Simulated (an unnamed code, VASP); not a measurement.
# Cross-check of GaAs between VASP and the unnamed code

Wanted: the spread between two codes on one cell, functional and k mesh. The cell is taken from a series of runs on this material, whose earlier steps may have relaxed, scaled, displaced or heated it; both programs get it as it stands.

Main program and level: unnamed code; plane waves, with VASP 6.6.1 beside it; LDA.

## 1. Set-up

Symmetry: F-43m, No. 216, cubic system. Conventional cell: a = 5.603 Å, b = 5.603 Å, c = 5.603 Å, α = 90.00°, β = 90.00°, γ = 90.00°. Nearest to Ga lie 4 As at 2.43 Å. Nearest to As lie 4 Ga at 2.43 Å. Farther neighbours are not listed.

Structure file:

```xyz
2
Lattice="0.0000 2.8016 2.8016 2.8016 0.0000 2.8016 2.8016 2.8016 0.0000" Properties=species:S:1:pos:R:3 pbc="T T T"
Ga    0.0000    0.0000    0.0000
As    4.2023    4.2023    4.2023
```

## 2. VASP: zone-centre phonons, LDA

Second derivatives magnify differences that forces hide, and they need a tight electronic threshold.

Lines of VASP's logs that name or quote its potential files are left out.

The input, INCAR:

```
SYSTEM = GaAs
PREC = Accurate
ENCUT = 500
EDIFF = 1E-08
NELM = 120
ISMEAR = 0
SIGMA = 0.01
LREAL = .FALSE.
ALGO = Normal
GGA = PW92
NBANDS = 15
LORBIT = 11
LWAVE = .FALSE.
LCHARG = .FALSE.
ISIF = 2
IBRION = 8
LEPSILON = .TRUE.
LASPH = .TRUE.
GGA_COMPAT = .FALSE.
EFERMI = MIDGAP
KPAR = 2
```

The input, POSCAR:

```
GaAs
1.0
    0.0000000000      2.8015629866      2.8015629866
    2.8015629866      0.0000000000      2.8015629866
    2.8015629866      2.8015629866      0.0000000000
Ga As
1 1
Direct
    0.0000000000      0.0000000000      0.0000000000
    0.7500000000      0.7500000000      0.7500000000
```

The input, KPOINTS:

```
Automatic mesh
0
Gamma
12 12 12
0 0 0
```

PAW data sets: Ga_d and As (LDA family, release 64).

Launch:

```
$ mpirun -np 2 vasp_std
```

Numbers of over 12 decimals in the logs are rounded to 6 here.

Log:

```text
[banner, memory and clock lines left out]
running    2 mpi-ranks, on    1 nodes
 distrk:  each k-point on    1 cores,    2 groups
 distr:  one band on    1 cores,    1 groups

 POSCAR found type information on POSCAR GaAs
 POSCAR found :  2 types and       2 ions
|                                                                             |
|               ----> ADVICE to this user running VASP <----                  |
|                                                                             |
|     You enforced a specific xc type in the INCAR file but a different       |
|     [... a line on the potential file left out ...]
|     I HOPE YOU KNOW WHAT YOU ARE DOING!                                     |
|                                                                             |

 LDA part: xc-table for (Slater(with rela. corr.)+PW92), standard interpolation
 POSCAR, INCAR and KPOINTS ok, starting setup
 FFT: planning ... GRIDC
 FFT: planning ... GRID_SOFT
 FFT: planning ... GRID
 WAVECAR not read
 entering main loop
       N       E                     dE             d eps       ncg     rms          rms(c)
DAV:   1     0.792825603718E+02    0.79283E+02   -0.89031E+03  2215   0.161E+03
DAV:   2    -0.358054590434E+01   -0.82863E+02   -0.79438E+02  2482   0.307E+02
DAV:   3    -0.977225653893E+01   -0.61917E+01   -0.61698E+01  2538   0.675E+01
DAV:   4    -0.987057933606E+01   -0.98323E-01   -0.98296E-01  2696   0.953E+00
DAV:   5    -0.987206171669E+01   -0.14824E-02   -0.14823E-02  2692   0.102E+00    0.307E+00
DAV:   6    -0.968264514001E+01    0.18942E+00   -0.23028E-01  3359   0.883E+00    0.180E+00
DAV:   7    -0.963983107061E+01    0.42814E-01   -0.67725E-02  3084   0.202E+00    0.525E-01
DAV:   8    -0.963664753529E+01    0.31835E-02   -0.90754E-03  2678   0.111E+00    0.110E-01
DAV:   9    -0.963661672983E+01    0.30805E-04   -0.71669E-04  2750   0.341E-01    0.416E-02
DAV:  10    -0.963662148439E+01   -0.47546E-05   -0.41025E-05  3301   0.700E-02    0.218E-02
DAV:  11    -0.963662624762E+01   -0.47632E-05   -0.66335E-06  2573   0.404E-02    0.244E-03
DAV:  12    -0.963662613477E+01    0.11285E-06   -0.47018E-07  2996   0.100E-02    0.195E-03
DAV:  13    -0.963662613529E+01   -0.52296E-09   -0.68999E-08  2727   0.211E-03
   1 F= -.96366261E+01 E0= -.96366261E+01  d E =0.000000E+00
 Linear response reoptimize wavefunctions to high precision
DAV:   1    -0.963662613545E+01   -0.16098E-09   -0.12243E-09  2113   0.292E-04
DAV:   2    -0.963662613548E+01   -0.31832E-10   -0.10808E-10  1633   0.108E-04
 Linear response G [H, r] |phi>, progress :
  Direction:   1
       N       E                     dE             d eps       ncg     rms
RMM:   1    -0.423336941871E+02   -0.42334E+02    0.22925E+02  2533   0.231E+02
RMM:   2    -0.534499500154E+02   -0.11116E+02   -0.37897E+01  4430   0.353E+01
RMM:   3    -0.541858717804E+02   -0.73592E+00   -0.23197E+00  4313   0.834E+00
RMM:   4    -0.542372263057E+02   -0.51355E-01   -0.29848E-01  4619   0.254E+00
RMM:   5    -0.542287791606E+02    0.84471E-02   -0.36694E-02  4635   0.621E-01
RMM:   6    -0.542273640791E+02    0.14151E-02   -0.77812E-03  4767   0.196E-01
RMM:   7    -0.542269460272E+02    0.41805E-03   -0.24157E-03  4809   0.663E-02
RMM:   8    -0.542267841318E+02    0.16190E-03   -0.62633E-04  4867   0.262E-02
RMM:   9    -0.542267351654E+02    0.48966E-04   -0.11265E-04  4800   0.118E-02
RMM:  10    -0.542267187285E+02    0.16437E-04    0.56332E-05  4654   0.639E-03
RMM:  11    -0.542267239762E+02   -0.52476E-05    0.47784E-06  4118   0.421E-03
RMM:  12    -0.542267212714E+02    0.27047E-05    0.31918E-05  3540   0.329E-03
RMM:  13    -0.542267260944E+02   -0.48230E-05   -0.16189E-05  2961   0.295E-03
RMM:  14    -0.542267264516E+02   -0.35720E-06   -0.19810E-05  2642   0.275E-03
RMM:  15    -0.542267249506E+02    0.15010E-05   -0.47617E-06  2485   0.269E-03
RMM:  16    -0.542267272929E+02   -0.23423E-05   -0.28218E-05  2409   0.259E-03
RMM:  17    -0.542267268955E+02    0.39744E-06   -0.24314E-05  2352   0.263E-03
 Linear response G [H, r] |phi>, progress :
  Direction:   2
       N       E                     dE             d eps       ncg     rms
RMM:   1    -0.416063586316E+02   -0.41606E+02    0.20216E+02  2567   0.231E+02
RMM:   2    -0.556070998923E+02   -0.14001E+02   -0.30471E+01  4404   0.342E+01
RMM:   3    -0.569779981810E+02   -0.13709E+01   -0.22298E+00  4315   0.821E+00
RMM:   4    -0.570340983899E+02   -0.56100E-01   -0.26420E-01  4585   0.244E+00
RMM:   5    -0.570280636478E+02    0.60347E-02   -0.36218E-02  4579   0.604E-01
RMM:   6    -0.570266664815E+02    0.13972E-02   -0.74650E-03  4682   0.182E-01
RMM:   7    -0.570262682166E+02    0.39826E-03   -0.24699E-03  4751   0.612E-02
RMM:   8    -0.570261068435E+02    0.16137E-03   -0.69261E-04  4796   0.233E-02
RMM:   9    -0.570260538814E+02    0.52962E-04   -0.14469E-04  4773   0.102E-02
[...]
RMM:   1    -0.251680924169E+00   -0.25168E+00    0.80332E+00  2332   0.925E+00
RMM:   2    -0.258468092435E+01   -0.23330E+01    0.56817E-03  4198   0.200E+00
RMM:   3    -0.260237704676E+01   -0.17696E-01   -0.35367E-02  4560   0.589E-01
RMM:   4    -0.260272743634E+01   -0.35039E-03   -0.79723E-04  4598   0.118E-01
RMM:   5    -0.260273540762E+01   -0.79713E-05   -0.51161E-05  4528   0.351E-02
[...]
RMM:  13    -0.212041541227E+01    0.25853E-06   -0.83239E-08  7245   0.852E-05    0.281E-06
 change of polarisation eV/A/(eV/A) component  1 :     4.055     1.022     0.495
 dielectric tensor                  component  1 :    17.686     4.205     2.037
 Linear response to external field, progress :
  Direction:   2
       N       E                     dE             d eps       ncg     rms          rms(c)
RMM:   1    -0.226540781551E+00   -0.22654E+00    0.59123E+00  9058   0.824E+00
RMM:   2    -0.210474487313E+01   -0.18782E+01   -0.29771E-02 16253   0.183E+00    0.167E+00
RMM:   3    -0.206893159166E+01    0.35813E-01   -0.34578E-02 16655   0.107E+00    0.987E-01
RMM:   4    -0.211356940910E+01   -0.44638E-01   -0.35926E-02 16669   0.118E+00    0.109E-01
RMM:   5    -0.211543903957E+01   -0.18696E-02   -0.25611E-03 16506   0.334E-01    0.340E-02
RMM:   6    -0.212024443067E+01   -0.48054E-02   -0.22974E-04 17273   0.104E-01    0.188E-02
RMM:   7    -0.212014896309E+01    0.95468E-04   -0.32110E-05 16611   0.361E-02    0.240E-03
RMM:   8    -0.212048570075E+01   -0.33674E-03   -0.76829E-06 17335   0.111E-02    0.835E-04
RMM:   9    -0.212044335351E+01    0.42347E-04    0.12145E-07 17770   0.376E-03    0.400E-04
RMM:  10    -0.212042784776E+01    0.15506E-04   -0.63518E-07 17562   0.120E-03    0.147E-04
RMM:  11    -0.212041734877E+01    0.10499E-04    0.49199E-07 17551   0.489E-04    0.106E-05
RMM:  12    -0.212041771273E+01   -0.36396E-06   -0.54764E-08 12909   0.178E-04    0.102E-05
RMM:  13    -0.212041744625E+01    0.26648E-06    0.10274E-08  7237   0.848E-05    0.276E-06
 change of polarisation eV/A/(eV/A) component  2 :     0.930     4.055     0.498
 dielectric tensor                  component  2 :     3.827    17.686     2.049
 Linear response to external field, progress :
  Direction:   3
       N       E                     dE             d eps       ncg     rms          rms(c)
RMM:   1    -0.224562365967E+00   -0.22456E+00    0.59321E+00  9057   0.823E+00
RMM:   2    -0.210444775953E+01   -0.18799E+01   -0.29117E-02 16253   0.183E+00    0.167E+00
RMM:   3    -0.206893365801E+01    0.35514E-01   -0.34567E-02 16659   0.107E+00    0.987E-01
RMM:   4    -0.211356755258E+01   -0.44634E-01   -0.35955E-02 16663   0.118E+00    0.109E-01
RMM:   5    -0.211544927358E+01   -0.18817E-02   -0.25633E-03 16509   0.334E-01    0.339E-02
RMM:   6    -0.212024458076E+01   -0.47953E-02   -0.22966E-04 17270   0.104E-01    0.188E-02
RMM:   7    -0.212014938929E+01    0.95191E-04   -0.32178E-05 16608   0.362E-02    0.240E-03
RMM:   8    -0.212048600875E+01   -0.33662E-03   -0.80197E-06 17333   0.111E-02    0.838E-04
RMM:   9    -0.212044338536E+01    0.42623E-04   -0.29983E-07 17767   0.377E-03    0.401E-04
RMM:  10    -0.212042793923E+01    0.15446E-04   -0.62133E-07 17570   0.120E-03    0.148E-04
RMM:  11    -0.212041736135E+01    0.10578E-04    0.43381E-07 17559   0.490E-04    0.106E-05
RMM:  12    -0.212041771213E+01   -0.35079E-06   -0.46342E-08 12939   0.178E-04    0.102E-05
RMM:  13    -0.212041743843E+01    0.27371E-06    0.24979E-08  7236   0.848E-05    0.277E-06
 change of polarisation eV/A/(eV/A) component  3 :     0.776     0.741     4.055
 dielectric tensor                  component  3 :     3.191     3.049    17.686
 Linear response DOF=           2
 Linear response progress:
  Degree of freedom:   1/  2
       N       E                     dE             d eps       ncg     rms          rms(c)
RMM:   1    -0.167240607746E+00   -0.16724E+00    0.10923E-01 10626   0.856E+00
RMM:   2    -0.165533555417E+00    0.17071E-02   -0.25661E-02 16072   0.136E+00    0.442E-02
RMM:   3    -0.165778757530E+00   -0.24520E-03   -0.37210E-03 16756   0.404E-01    0.280E-02
RMM:   4    -0.165599873995E+00    0.17888E-03   -0.13548E-03 17764   0.174E-01    0.941E-03
RMM:   5    -0.165614195560E+00   -0.14322E-04   -0.71197E-05 17394   0.406E-02    0.358E-03
RMM:   6    -0.165612160243E+00    0.20353E-05   -0.97071E-06 17296   0.147E-02    0.479E-04
RMM:   7    -0.165609074419E+00    0.30858E-05   -0.52953E-06 17207   0.603E-03    0.268E-04
RMM:   8    -0.165609669010E+00   -0.59459E-06   -0.23247E-06 17423   0.255E-03    0.790E-05
RMM:   9    -0.165610357793E+00   -0.68878E-06   -0.32825E-06 17251   0.109E-03    0.253E-05
RMM:  10    -0.165610261214E+00    0.96579E-07   -0.16148E-06 17635   0.489E-04    0.136E-05
RMM:  11    -0.165610128450E+00    0.13276E-06   -0.68563E-07 17135   0.223E-04    0.448E-06
RMM:  12    -0.165610102085E+00    0.26366E-07   -0.45575E-07 17320   0.108E-04    0.282E-06
RMM:  13    -0.165610105362E+00   -0.32775E-08   -0.29616E-07 17368   0.538E-05    0.119E-06
RMM:  14    -0.165610099595E+00    0.57679E-08   -0.11448E-07 17529   0.284E-05    0.337E-07
RMM:  15    -0.165610099128E+00    0.46685E-09   -0.12677E-07 13986   0.163E-05    0.116E-07
RMM:  16    -0.165610091367E+00    0.77609E-08   -0.35354E-08 11833   0.109E-05    0.612E-08
 first order change of Fermi-energy   0.10497E+01
 force on displaced ion       1 direction 1 :  -9.760   0.000   0.000
 Born effective charge ion    1 direction 1 :   2.043   0.000   0.000
 Linear response progress:
  Degree of freedom:   2/  2
       N       E                     dE             d eps       ncg     rms          rms(c)
RMM:   1    -0.452128154883E-01   -0.45213E-01    0.61084E-02 18824   0.155E+00
RMM:   2    -0.444597016111E-01    0.75311E-03   -0.43507E-03 15028   0.411E-01    0.828E-02
RMM:   3    -0.444216692811E-01    0.38032E-04   -0.42405E-04 16800   0.131E-01    0.455E-02
RMM:   4    -0.445825589457E-01   -0.16089E-03   -0.89230E-05 16654   0.573E-02    0.411E-03
RMM:   5    -0.445827306587E-01   -0.17171E-06   -0.83894E-06 17361   0.172E-02    0.235E-03
RMM:   6    -0.445702545144E-01    0.12476E-04   -0.45322E-07 16646   0.526E-03    0.667E-04
RMM:   7    -0.445702277883E-01    0.26726E-07    0.52028E-08 17230   0.188E-03    0.324E-04
RMM:   8    -0.445688748997E-01    0.13529E-05    0.59777E-08 16836   0.731E-04    0.399E-05
RMM:   9    -0.445688045989E-01    0.70301E-07   -0.22346E-09 17593   0.248E-04    0.148E-05
RMM:  10    -0.445687309388E-01    0.73660E-07    0.16753E-10 16812   0.938E-05    0.453E-06
RMM:  11    -0.445687281546E-01    0.27843E-08    0.19745E-09 16866   0.368E-05    0.144E-06
 first order change of Fermi-energy  -0.10494E+01
 force on displaced ion       2 direction 1 :  -9.708   0.000   0.000
 Born effective charge ion    2 direction 1 :  -2.108   0.000   0.000
 Born effective charges drift removed
 Linear response finished
```

Parts of OUTCAR (step 2):

```text
ion  position               nearest neighbor table
   1  0.000  0.000  0.000-   2 2.43   2 2.43   2 2.43   2 2.43
   2  0.750  0.750  0.750-   1 2.43   1 2.43   1 2.43   1 2.43

  LATTYP: Found a face centered cubic cell.
 ALAT       =     5.6031259732

 Subroutine GETGRP returns: Found 24 space group operations
 (whereof 24 operations were pure point group operations)

The static configuration has the point symmetry T_d .

 Found     72 irreducible k-points:

   k-points           NKPTS =     72   k-points in BZ     NKDIM =     72   number of bands    NBANDS=     15

   dimension x,y,z NGX =    30 NGY =   30 NGZ =   30
   dimension x,y,z NGXF=    60 NGYF=   60 NGZF=   60

   ENCUT  =  500.0 eV  36.75 Ry    6.06 a.u.   7.22  7.22  7.22*2*pi/ulx,y,z

   NELECT =      18.0000    total number of electrons

 k-points in reciprocal lattice and weights: Automatic mesh
   0.00000000  0.00000000  0.00000000       0.001
   0.08333333  0.00000000  0.00000000       0.005
   0.16666667  0.00000000  0.00000000       0.005
   0.25000000  0.00000000  0.00000000       0.005
   0.33333333  0.00000000  0.00000000       0.005
   0.41666667  0.00000000  0.00000000       0.005
   0.50000000  0.00000000  0.00000000       0.002
   0.08333333  0.08333333  0.00000000       0.003
   0.16666667  0.08333333  0.00000000       0.014
[...]
-0.33333333  0.50000000  0.16666667       0.007
  -0.25000000  0.50000000  0.25000000       0.003

 average (electrostatic) potential at core
       1 -67.3084       2 -53.5591

  Total        0.0756539      0.0756539      0.0756539     -0.0000000      0.0000000     -0.0000000
  in kB        2.7562007      2.7562007      2.7562007     -0.0000000      0.0000000     -0.0000000
  external PRESSURE =       2.7562007 kB  Pullay stress =       0.0000000 kB

  energy-cutoff  :      500.00
  volume of cell :       43.98
      direct lattice vectors                 reciprocal lattice vectors
     0.000000000  2.801562987  2.801562987    -0.178471804  0.178471804  0.178471804
     2.801562987  0.000000000  2.801562987     0.178471804 -0.178471804  0.178471804
     2.801562987  2.801562987  0.000000000     0.178471804  0.178471804 -0.178471804

 POSITION                                       TOTAL-FORCE (eV/Angst)
 -----------------------------------------------------------------------------------
      0.00000      0.00000      0.00000         0.000000     -0.000000     -0.000000
      4.20234      4.20234      4.20234        -0.000000      0.000000      0.000000
 -----------------------------------------------------------------------------------
    total drift:                                0.000001      0.000001      0.000000

 MACROSCOPIC STATIC DIELECTRIC TENSOR (including local field effects in DFT)
 ------------------------------------------------------
          17.685785    -0.000000     0.000000
          -0.000000    17.685785     0.000000
           0.000000     0.000000    17.685785
 ------------------------------------------------------

 PIEZOELECTRIC TENSOR (including local field effects)  for field in x, y, z        (C/m^2)
          XX          YY          ZZ          XY          YZ          ZX
  --------------------------------------------------------------------------------
  x     0.00000     0.00000    -0.00000     0.00000     0.82825     0.00000
  y     0.00000     0.00000    -0.00000     0.00000     0.00000     0.82825
  z     0.00000     0.00000     0.00000     0.82825     0.00000     0.00000

 BORN EFFECTIVE CHARGES (including local field effects) (in |e|, cummulative output)
 ---------------------------------------------------------------------------------
 ion    1
    1     2.08004    -0.00000     0.00000
    2     0.00000     2.08004     0.00000
    3    -0.00000     0.00000     2.08004
 ion    2
    1    -2.08004     0.00000    -0.00000
    2    -0.00000    -2.08004    -0.00000
    3     0.00000    -0.00000    -2.08004

 Eigenvectors and eigenvalues of the dynamical matrix
 ----------------------------------------------------

   1 f  =    8.116786 THz    50.999270 2PiTHz  270.746836 cm-1    33.568314 meV
             X         Y         Z           dx          dy          dz
      0.000000  0.000000  0.000000     0.000000    0.720629    0.000000
      4.202344  4.202344  4.202344     0.000000   -0.693321    0.000000

   2 f  =    8.116786 THz    50.999270 2PiTHz  270.746836 cm-1    33.568314 meV
             X         Y         Z           dx          dy          dz
      0.000000  0.000000  0.000000     0.720629    0.000000    0.000000
      4.202344  4.202344  4.202344    -0.693321    0.000000    0.000000

   3 f  =    8.116786 THz    50.999270 2PiTHz  270.746836 cm-1    33.568314 meV
             X         Y         Z           dx          dy          dz
      0.000000  0.000000  0.000000     0.000000    0.000000    0.720629
      4.202344  4.202344  4.202344     0.000000    0.000000   -0.693321

   4 f/i=    0.010840 THz     0.068109 2PiTHz    0.361579 cm-1     0.044830 meV
             X         Y         Z           dx          dy          dz
      0.000000  0.000000  0.000000    -0.693321    0.000000    0.000000
      4.202344  4.202344  4.202344    -0.720629    0.000000    0.000000

   5 f/i=    0.010840 THz     0.068109 2PiTHz    0.361579 cm-1     0.044830 meV
             X         Y         Z           dx          dy          dz
      0.000000  0.000000  0.000000     0.000000   -0.693321    0.000000
      4.202344  4.202344  4.202344     0.000000   -0.720629    0.000000

   6 f/i=    0.010840 THz     0.068109 2PiTHz    0.361579 cm-1     0.044830 meV
             X         Y         Z           dx          dy          dz
      0.000000  0.000000  0.000000     0.000000    0.000000   -0.693321
      4.202344  4.202344  4.202344     0.000000    0.000000   -0.720629

 MACROSCOPIC STATIC DIELECTRIC TENSOR IONIC CONTRIBUTION
 ------------------------------------------------------
           1.828812     0.000000     0.000000
           0.000000     1.828812     0.000000
           0.000000     0.000000     1.828812
 ------------------------------------------------------

 ELASTIC MODULI CONTR FROM IONIC RELAXATION (kBar)
 Direction    XX          YY          ZZ          XY          YZ          ZX
 --------------------------------------------------------------------------------
 XX          -0.0000      0.0000     -0.0000     -0.0000      0.0000     -0.0000
 YY           0.0000     -0.0000      0.0000      0.0000     -0.0000      0.0000
 ZZ          -0.0000      0.0000     -0.0000      0.0000      0.0000      0.0000
 XY          -0.0000      0.0000      0.0000   -204.7380      0.0000      0.0000
 YZ           0.0000     -0.0000      0.0000      0.0000   -204.7380      0.0000
 ZX          -0.0000      0.0000      0.0000      0.0000      0.0000   -204.7380
 --------------------------------------------------------------------------------

 PIEZOELECTRIC TENSOR IONIC CONTR  for field in x, y, z        (C/m^2)
          XX          YY          ZZ          XY          YZ          ZX
  --------------------------------------------------------------------------------
  x     0.00000    -0.00000     0.00000    -0.00000    -0.57578     0.00000
  y    -0.00000     0.00000     0.00000    -0.00000    -0.00000    -0.57578
  z    -0.00000     0.00000     0.00000    -0.57578     0.00000    -0.00000
```

With a direct gap this small, the dielectric response converges slowly with the mesh, so tensor and charges are uncertain; a mesh that holds the point of the least gap tends to give too large a tensor.

## Correction: too coarse a k mesh for the dielectric tensor

The dielectric tensor of VASP's phonon run in step 2 comes from a 12×12×12 mesh. It converges far more slowly with the k mesh than the energy does, because the transitions with the least energy weigh most and often lie in a small part of the zone. VASP doesn't warn of that, so only denser meshes can show it.

The rerun has a denser mesh (without the modes, to save time). Changes to INCAR:

```diff
-IBRION = 8
-KPAR = 2
```

KPOINTS:

```
Automatic mesh
0
Gamma
48 48 48
0 0 0
```

VASP rounds the bands to 16 for these ranks. The runs of the test:

| run | k mesh | ε∞ xx | Born charge xx of the first Ga (e) | Born charge xx of the first As (e) |
| --- | --- | --- | --- | --- |
| first run | 12×12×12 | 17.686 | 2.080 | -2.080 |
| the same again | 12×12×12 | 17.686 | 2.080 | -2.080 |
| test | 18×18×18 | 14.659 | 2.051 | -2.051 |
| test | 24×24×24 | 14.038 | 2.047 | -2.047 |
| test | 36×36×36 | 13.791 | 2.046 | -2.046 |
| rerun | 48×48×48 | 13.754 | 2.045 | -2.045 |

The last step of the series changes these results by at most 0.037 in ε∞ and 0.001 e, which is about how well the rerun is converged in this setting. The first run was on 2 MPI ranks of Intel Xeon Platinum 8488C (Sapphire Rapids), shared host. The new runs used another build of VASP 6.6.1, and the rerun was on 8 MPI ranks of AMD EPYC (Zen 3) in a virtual machine, shared host.

ε∞ xx goes from 17.686 to 13.754 (-22.2 %). The new values replace the first ones. Whatever else rests on the first run is still printed as it gave it, and may be off too.

(Continued in part 2 of 2.)

[Lines on the potential files, build, host, timing and source positions are cut from VASP's logs without a mark.]

[Logs are printed without paths, hosts, clocks, repeated set-up lines and the standing remarks that a program may print on its own settings, such as how far it seeks lower states.]

[Hosts, paths, dates, database ids (printed as entryN), source tags and the programs' standing remarks are cut or masked in the printed files.]

[VASP runs that did not converge can be left out without a line of their own.]
